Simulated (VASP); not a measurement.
Wanted: the native input for a VASP 6.6.1 run.

| Property | Result |
| --- | --- |
| Task | relaxation of cell and atoms |
| Functional | r2SCAN |
| Potentials or basis | VASP PAW PBE potentials, release 64 (As) |
| Cutoff | 600 eV |
| k mesh | 18 × 18 × 6 |
| Occupations | gaussian, width 0.1 eV |
| Spin | no spin polarisation |
| Dipole correction | no |
| Further INCAR settings | ALGO = Normal; EDIFF = 1e-06; IBRION = 2; EDIFFG = -0.01; NSW = 100; ISIF = 3 |

As:

```xyz
4
Lattice="2.9569 0.0000 0.0000 -1.4785 2.5608 0.0000 0.0000 0.0000 10.0436" Properties=species:S:1:pos:R:3 pbc="T T T"
As    0.0000    0.0000    0.0000
As    0.0000    0.0000    5.0218
As    0.0000    1.7072    7.5327
As    1.4785    0.8536    2.5109
```

This isn't the form of As at room conditions, which is rhombohedral.

One way to write it, as run:

POSCAR

```
As
1.0
    2.9569250576      0.0000000000      0.0000000000
   -1.4784625288      2.5607722170      0.0000000000
    0.0000000000      0.0000000000     10.0436321436
As
4
Direct
    0.0000000000      0.0000000000      0.0000000000
    0.0000000000      0.0000000000      0.5000000000
    0.3333333333      0.6666666667      0.7500000000
    0.6666666667      0.3333333333      0.2500000000
```

INCAR.step1

```
SYSTEM = As
PREC     = Accurate       ! precision mode
ENCUT    = 600            ! plane-wave cutoff, eV
ISMEAR   = 0              ! smearing method
SIGMA    = 0.1            ! smearing width, eV
LREAL    = .False.        ! projectors in reciprocal space
LASPH    = .True.         ! aspherical terms in the spheres
NELM     = 100            ! most SCF steps
GGA      = PE             ! functional
ALGO     = Normal         ! electronic algorithm
EDIFF    = 1E-4           ! SCF threshold, eV
LWAVE    = .True.         ! write WAVECAR
LCHARG   = .False.        ! write CHGCAR
```

INCAR.step2

```
SYSTEM = As
PREC     = Accurate       ! precision mode
ENCUT    = 600            ! plane-wave cutoff, eV
EDIFF    = 1E-6           ! SCF threshold, eV
ISMEAR   = 0              ! smearing method
SIGMA    = 0.1            ! smearing width, eV
LREAL    = .False.        ! projectors in reciprocal space
LASPH    = .True.         ! aspherical terms in the spheres
NELM     = 100            ! most SCF steps
ALGO     = Normal         ! electronic algorithm
ISIF     = 3              ! what is computed and relaxed
LWAVE    = .False.        ! write WAVECAR
LCHARG   = .False.        ! write CHGCAR
METAGGA  = R2SCAN         ! meta-GGA
LMIXTAU  = .True.       
IBRION   = 2              ! ionic algorithm
NSW      = 100            ! ionic steps
EDIFFG   = -0.01          ! ionic threshold
ISTART   = 1
```

KPOINTS

```
Automatic mesh
0
Gamma
  18 18 6
  0 0 0
```

Potentials or basis: VASP PAW PBE potentials, release 64 (As).

Launch:

```bash
$ cat potpaw_PBE.64/As/POTCAR > POTCAR
$ cp INCAR.step1 INCAR
$ mpirun -np 1 vasp_std > vasp.out
$ cp INCAR.step2 INCAR
$ mpirun -np 1 vasp_std > vasp.out
```

Results of the run:

* Relaxed volume: 19.19 Å³/atom
* Relaxed cell: a = 2.909 Å, b = 2.909 Å, c = 10.471 Å, α = 90.00°, β = 90.00°, γ = 120.00°
* Space group after relaxing (to 0.1 Å): P6_3/mmc (No. 194)
* Energy gained by relaxing: 4.9 meV/atom
* Ionic steps: 14
* Pressure after relaxing: 0.0 GPa

Caveat: the highest band isn't always empty, so the run may have too few bands; the PAW data sets were made with another functional, which shifts forces and pressure a little.

Wall time 120 min on 1 thread of Oxide Virtual Turin-like Processor (shared host), peak memory 0.31 GiB.

Follow-up:

The output of the VASP run above holds a warning:

```
Your highest band is occupied at some k-points! Unless you are
performing a calculation for an insulator or semiconductor, without
unoccupied bands, you have included TOO FEW BANDS!! Please increase
the parameter NBANDS in file INCAR to ensure that the highest band
is unoccupied at all k-points. It is always recommended to include
a few unoccupied bands to accelerate the convergence of
molecular-dynamics runs (even for insulators or semiconductors),
since the presence of unoccupied bands improves wavefunction
prediction and helps to suppress 'band-crossings'.
```

With 14 bands the highest one wasn't always empty. A run without an empty band can't tell whether further states should be occupied, and if they should, its results are off.

The run was repeated with this line in the INCAR, all else as before:

```
NBANDS = 20
```

The warning no longer appears.

|  | first run | second run |
| --- | --- | --- |
| relaxed volume per atom (Å³) | 19.19 | 19.18 |
| relaxed length of the first cell vector (Å) | 2.909 | 2.908 |
| relaxed length of the third cell vector (Å) | 10.471 | 10.474 |

Here the values hardly move, which could only be known by checking.

Both runs used VASP 6.6.1, the later one in a build with local bug fixes. The second took 42 min on one core of an Intel Xeon 6975P-C, on a shared host.
